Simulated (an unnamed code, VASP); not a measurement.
# MoSe2: VASP beside the unnamed code, part 2 of 2

Wanted: the spread between two codes on one cell, functional and k mesh. The cell is taken from a series of runs on this material, whose earlier steps may have relaxed, scaled, displaced or heated it; both programs get it as it stands.

VASP 6.6.1 and the unnamed code.

So far: The starting structure; VASP: zone-centre phonons, PBEsol.

### Step 3. The unnamed code: zone-centre phonons, PBEsol

Level of this step: the unnamed code beside VASP: Kohn-Sham DFT, plane waves, PBEsol (unnamed code).

The unnamed code runs on its PAW soft_1 files.

The same cell, functional, mesh and smearing now go to the unnamed code, which takes its cutoff from its data sets.

Contents of input.yaml:

```yaml
crystal:
  lattice:
    - [3.1525487677, 0.0, 0.0]
    - [-1.5762743838, 2.7859054281, 0.0]
    - [0.0, 0.0, 29.9272]
  atoms:
    - { symbol: Mo, position: [0.0, 0.0, 0.3341441899] }
    - { symbol: Se, position: [0.3310543471, 0.6621086942, 0.3922661384] }
    - { symbol: Se, position: [0.6689456529, 0.3378913058, 0.2760222414] }
  periodic: [true, true, false]
kpoints:
  mp_grid: { grid: [15, 15, 1] }
hamiltonian:
  xc: pbesol
  pseudopotentials: { kind: paw, paw: { folder: soft_1 }, xc_functional: pbe }
scf:
  occupations: { method: methfessel_paxton, width: 0.2 }
output:
  eigenvalues: true
phonons:
  method: dfpt
```

Run with:

```
$ dft run input.yaml --threads 4 --pin off --max-ram 16384MiB --backend cpu --events-out ev --progress --plain --runs-dir out
```

Numbers of over 12 decimals in the logs are rounded to 6 here.

The log of the run:

```text
Warning: crystal.symmetry: narrowed to the stabiliser of the run's FFT grids — unitary ops 4 → 2. A phonons.method: dfpt run fills in the rows of the dynamical matrix that it does not solve by its symmetry operations, which is exact only for operations that map its FFT grids onto themselves: filled in by any other, the frequencies could depend on the order in which like atoms are typed, or, by more than the grids' own error, on where the crystal sits among the grids' points. Excluded: 2 operations. The run can therefore solve more perturbations, solve them on more k-points, or both, and cost more. [rest of the remark cut]
Engine: dft, aarch64-unknown-linux-gnu
Pseudopotentials: kind: paw
Pseudopotential: Mo, paw, valence charge 14, recommended cutoff 420 eV (normal), soft_1/Mo.paw
Pseudopotential: Se, paw, valence charge 16, recommended cutoff 420 eV (normal), soft_1/Se.paw
Functional definition: PBEsol
  exchange = pbesol_x
  correlation = pbesol_c
Crystal: 3 atoms, lattice volume = 262.842 Å³
Basis set: ecut = 420 eV, 5157 PW (Γ), exchange–correlation on 48×48×432 points (8 copies of the dense FFT grid, shifted against one another)
Bands: 28, of which v1, the nominal top of the filled ones, is band 23 counted from 1 (22 counted from 0)
Symmetry: 4 space group operations
k-points: 64 of 225 (irreducible under 2 space group operations, time reversal used)
Non-local potential: Mo, projectors of the file, l = 0: 3, l = 1: 2, l = 2: 2, l = 3: 1
Non-local potential: Se, projectors of the file, l = 0: 2, l = 1: 2, l = 2: 3, l = 3: 1
PAW form: soft (Blöchl's): semilocal exchange-correlation on the pseudo side does not see the compensation charge
PAW frozen core: Mo, regenerated for the run's functional, and the local potential with it (the file was generated under x = pbe(κ = 0.804, μ = 0.219515), c = pbe(β = 0.066725))
PAW frozen core: Se, regenerated for the run's functional, and the local potential with it (the file was generated under x = pbe(κ = 0.804, μ = 0.219515), c = pbe(β = 0.066725))
PAW one-centre angular grid: Mo, 590 points (default); XC on 64 Gauss nodes
PAW one-centre angular grid: Se, 590 points (default); XC on 64 Gauss nodes
Initial density: superposition of atomic densities (neutral atoms: chi_scale 0, normalization atom)
Initial wavefunctions: pseudopotential atomic-orbital guess
Functional: x = pbesol(κ = 0.804, μ = 0.123457), c = pbesol(β = 0.046)
SCF iter   1: F=—  HF=-15748.319376 eV  |F-HF|=—  |Δ(HF+E_count)|=         —  Δρ=3.23e-2  dr2=3.97e0  ethr=3.10e-3  ⟨swp⟩=13.0  Hψ=12210  notcnv=0
preconditioner: auto → LDOS  [metal: Δε(μ)=0.074 eV  Ē_g=9.036 eV  σ=0.200 eV  W_gap=0.31  n_scr=18 (ndim 8)  ℏωp=9.7 eV  f_vac=0.752  D(μ)=0.93/eV (n_scr^D=6)  β→1.0]
SCF iter   2: F=—  HF=-15748.184793 eV  |F-HF|=—  |Δ(HF+E_count)|=   1.35e-1  S|Δr|=    0.00e0  Δρ=3.35e-2  dr2=4.82e0  ethr=3.10e-3  ⟨swp⟩=4.0  Hψ=5068  notcnv=0  defer=14
SCF iter   3: F=—  HF=-15747.346275 eV  |F-HF|=—  |Δ(HF+E_count)|=   8.39e-1  S|Δr|=    0.00e0  Δρ=5.13e-3  dr2=1.79e-1  ethr=3.10e-3  ⟨swp⟩=3.5  Hψ=4932  notcnv=0  defer=11
SCF iter   4: F=—  HF=-15747.326200 eV  |F-HF|=—  |Δ(HF+E_count)|=   2.01e-2  S|Δr|=    0.00e0  Δρ=1.14e-3  dr2=8.52e-3  ethr=3.89e-4  ⟨swp⟩=2.6  Hψ=2841  notcnv=0  defer=11
SCF iter   5: F=—  HF=-15747.323694 eV  |F-HF|=—  |Δ(HF+E_count)|=   2.51e-3  S|Δr|=    0.00e0  Δρ=3.03e-4  dr2=1.52e-4  ethr=1.85e-5  ⟨swp⟩=3.9  Hψ=3603  notcnv=0  defer=10
SCF iter   6: F=—  HF=-15747.323803 eV  |F-HF|=—  |Δ(HF+E_count)|=   1.09e-4  S|Δr|=    0.00e0  Δρ=6.05e-5  dr2=1.25e-5  ethr=3.31e-7  ⟨swp⟩=3.7  Hψ=4271  notcnv=0  defer=10
SCF iter   7: F=—  HF=-15747.323802 eV  |F-HF|=—  |Δ(HF+E_count)|=   5.56e-7  S|Δr|=    0.00e0  Δρ=1.50e-5  dr2=5.69e-7  ethr=2.73e-8  ⟨swp⟩=3.4  Hψ=3915  notcnv=0  defer=10
SCF iter   8: F=—  HF=-15747.323795 eV  |F-HF|=—  |Δ(HF+E_count)|=   7.47e-6  S|Δr|=    0.00e0  Δρ=3.71e-6  dr2=3.49e-8  ethr=1.24e-9  ⟨swp⟩=4.4  Hψ=4481  notcnv=0  defer=10
SCF iter   9: F=—  HF=-15747.323795 eV  |F-HF|=—  |Δ(HF+E_count)|=   2.92e-8  S|Δr|=    0.00e0  Δρ=9.94e-7  dr2=3.78e-9  ethr=7.59e-11  ⟨swp⟩=3.1  Hψ=3869  notcnv=0  defer=10
SCF iter  10: F=—  HF=-15747.323795 eV  |F-HF|=—  |Δ(HF+E_count)|=   5.98e-9  S|Δr|=    0.00e0  Δρ=1.49e-7  dr2=4.07e-11  ethr=8.21e-12  ⟨swp⟩=3.4  Hψ=3303  notcnv=0  defer=10
SCF iter  11: F=-15747.323795 eV  HF=-15747.323795 eV  |F-HF|=1.13e-10  |Δ(HF+E_count)|=   1.09e-9  S|Δr|=    0.00e0  Δρ=3.08e-8  dr2=3.02e-12  ethr=1.00e-12  ⟨swp⟩=18.1  Hψ=14764  notcnv=0
SCF 1 converged in 11 iterations: F = -15747.323795 eV  dr2 = 3.02e-12
  Residual-converged pass: ⟨swp⟩=1.0  Hψ=2051  notcnv=0  max |occ|·‖R‖ = 7.0e-9 eV (tolerance 1.0e-8 eV)  dr2=3.02e-12  dr2_onsite=5.40e-13  max |Δocc| = 1.2e-12
  greatest PAW one-centre occupation: 1.000 electrons in one spin orbital (limit 2), on the Se atom at site 2 (counted from 0), in its partial waves of l = 2
DFPT response loops at Γ: preconditioner auto → none (partly filled bands, converged f_vac=0.758); β = 0.50; Broyden in place of MSR1
SCF converged after 11 iterations
Stability not checked: this state was not tested for a lower state beside it, because cold or Methfessel-Paxton smearing, or corrected tetrahedra, fill the levels in a way that the test cannot read (fill_not_monotonic; see scf.lower_state_search)
Free energy (F): -15747.323795 eV
Harris-Foulkes:  -15747.323795 eV  (|F-HF|=1.13e-10)
Internal energy: -15747.326930 eV  (E = F + TS)
E sigma→0 (E₀):  -15747.324579 eV
Entropy (-TS):   0.003136 eV (1.045 meV/atom)
Fermi energy:    -4.595980 eV
Step filling:    the computed levels leave a gap of 0.0297 eV = 0.1 smearing widths at the electron count; against every level under it full and every level over it empty, smearing changes F+E_penalty+E_count by +1.052 meV and its σ→0 estimate by +0.268 meV
--- Per-component energies (eV) ---
  E_band       = -1615.617388
  E_kinetic    = 645.717219
  E_local      = -130545.949113  (includes V_loc(G=0)·N_el)
  E_nonlocal   = -554.301347
  E_hartree    = 64889.711222
  E_xc         = -345.048312
  E_vxc        = -400.775081  (∫ρ·V_xc dr)
  E_paw        = -7327.238099  (= ΣΔE_a)
  E_vpaw       = -539.730668  (= ΣTr[D̂ρ^β])
  E_aug_tail   = -0.000689  (compensation charges beyond the density's cutoff)
  E_ewald      = 57487.555986
  E_core_change = 2.226204  (= ΣΔE_core)
  E_smearing   = 0.003136  (= −TS)
  E_closure    = 0.000000  (closes the sum)
  Σ components = -15747.323795   (vs F -15747.323795, Δ=0.00e0)
--- Band table (eV; the first three rows and the last of 64) ---
  k-point 0: bands = [... 19 lower, -7.4121, -6.1519, -5.3469, -5.1517, -3.7702, -3.5689, -1.0893 (-1.0893°), -0.9847, ... 1 higher]
  k-point 1: bands = [... 19 lower, -7.3090, -6.1638, -5.5811, -5.3007, -3.9326, -3.4645, -1.4853 (-1.4853°), -1.0485, ... 1 higher]
  k-point 2: bands = [... 19 lower, -7.1652, -6.4911, -5.9510, -5.5891, -4.1449, -3.3016, -2.1723, -1.1724, ... 1 higher]
  k-point 63: bands = [... 19 lower, -8.5432, -8.2354, -7.4544, -4.9278, -4.4561, -2.9604, -2.4828, -0.8831, ... 1 higher]
  ° read free of the cell's end (the report's vacuum.weakly_bound_levels)
--- Phonons (Γ-DFPT): 9 representative perturbations + reference, on 64 of 225 k-points (Σ response iterations 41) ---
  ASR residual: 3.596e-5 → 0.000e0 eV/Å²; symmetrization residual: 1.605e-5 eV/Å²
  The last average, over the group as it would stand without the narrowing to the FFT grids, took up to 9.036e-6 eV/Å² of the zone centre's force constants
  ASR residual per site (eV/Å²): 3.18e-5 2.90e-5 3.60e-5
  Γ frequencies (cm⁻¹): 0.00 0.00 0.00 155.82 157.01 200.14 207.93 227.71 298.21
  non-analytic LO–TO correction: not included (Born effective charges unavailable; polar crystals: no LO–TO splitting at Γ)
```

It took 2.7 min on 4 threads of Arm Neoverse V1, shared host; peak memory 1.8 GiB.

The column dr2 measures how far the density is from self-consistency, as an energy; F and HF (Harris–Foulkes) agree once it is small.

### Step 4. Comparison

Known differences besides the potentials themselves: the unnamed code cuts the interaction across the vacuum, VASP repeats the sheet with a dipole correction (LDIPOL); the data sets hold 46 valence electrons in the unnamed code (on its PAW soft_1 files) and 26 in VASP; the cutoff is 420 eV in the unnamed code and 500 eV in VASP; the unnamed code makes its cores anew for this functional, VASP keeps those of its PBE data sets. Total energies have different zeros and are not compared.

Both answers:

```
                              quantity  unnamed   VASP  difference
frequency 1 of the sorted lists (cm⁻¹)     0.0  -165.0      +165.0
```

That frequency is where the two lists differ most. Here are all the zone-centre modes by rising frequency (cm⁻¹; imaginary ones negative). Three are rigid translations and should lie at zero:

```
program                                                         modes
 unnamed      0.0, 0.0, 0.0, 155.8, 157.0, 200.1, 207.9, 227.7, 298.2
   VASP  -165.0, -0.1, -0.1, 156.2, 157.3, 200.6, 208.3, 228.8, 401.1
```

Not compared: the zone-centre modes one by one (VASP has an acoustic mode far from zero). Where the cell holds vacuum, a pressure given here is an average over it and none of the material.

### Step 5. What came out

| Quantity | Value |
| --- | --- |
| difference in frequency 1 of the sorted lists (zone-centre phonons, PBEsol) | 165 cm⁻¹ |

In words: The difference in frequency 1 of the sorted lists is 165 cm⁻¹ (zone-centre phonons, PBEsol). The data sets hold unlike numbers of valence electrons (46 in the unnamed code and 26 in VASP), so part of the differences may come from the potentials. What causes the difference of the zone-centre phonons, PBEsol pair stays open here. How closely two codes agree says nothing of how well the functional describes the real material.

### Going back: the dipole correction in a response run

The run discussed here is shown in an earlier part, not in this one.

The input of VASP's phonon run of MoSe2 at PBEsol combines linear response (IBRION = 8) with the dipole correction (LDIPOL). VASP doesn't warn of that, but in this version the combination can spoil the modes that move atoms along the normal. The modes show it: a free slab can be moved in any direction at no cost, so three of them must be zero, yet only two lie within 10 cm⁻¹ of zero.

The rerun leaves the dipole correction out. Changes to INCAR:

```diff
-LDIPOL = .TRUE.
-IDIPOL = 3
-DIPOL = 0.5 0.5 0.334
-LVHAR = .TRUE.
-KPAR = 2
+KPAR = 8
```

KPAR shares the k points among the ranks. The runs of the test:

| run | LDIPOL |
| --- | --- |
| first run | on |
| rerun | off |
| finite displacements | on |

The modes in cm⁻¹, with imaginary ones negative and each column sorted, so that a row need not be the same vibration throughout:

| no. | first run | rerun | finite displacements | unnamed code, unchanged |
| --- | --- | --- | --- | --- |
| 1 | -165.0 | -0.1 | 0.0 | 0.0 |
| 2 | -0.1 | -0.1 | 0.0 | 0.0 |
| 3 | -0.1 | 0.0 | 0.0 | 0.0 |
| 4 | 156.2 | 156.2 | 156.1 | 155.8 |
| 5 | 157.3 | 157.3 | 157.3 | 157.0 |
| 6 | 200.6 | 200.6 | 200.7 | 200.1 |
| 7 | 208.3 | 208.3 | 208.4 | 207.9 |
| 8 | 228.8 | 228.6 | 228.6 | 227.7 |
| 9 | 401.1 | 299.8 | 299.8 | 298.2 |

Finite displacements (IBRION = 6) are an independent check, and do work with the dipole correction. Row by row, the rerun and that check differ by at most 0.2 cm⁻¹. The first run was on 2 MPI ranks of Intel Xeon Platinum 8375C at 2.90GHz (Ice Lake), shared host. The new runs used another build of VASP 6.6.1, on 8 MPI ranks of AMD EPYC (Zen 3) in a virtual machine, shared host.

Row by row, the first run and the rerun differ most at no. 1 (-165.0 against -0.1 cm⁻¹) and no. 9 (401.1 against 299.8 cm⁻¹). Row by row, the rerun and the unnamed code differ by at most 1.6 cm⁻¹. The new values replace the first ones. The other numbers above are still those of the first settings.

[Lines on the potential files, build, host, timing and source positions are cut from VASP's logs without a mark.]

[Logs are printed without paths, hosts, clocks, repeated set-up lines and the standing remarks that a program may print on its own settings, such as how far it seeks lower states.]

[Hosts, paths, dates, database ids (printed as entryN), source tags and the programs' standing remarks are cut or masked in the printed files.]

[VASP runs that did not converge can be left out without a line of their own.]
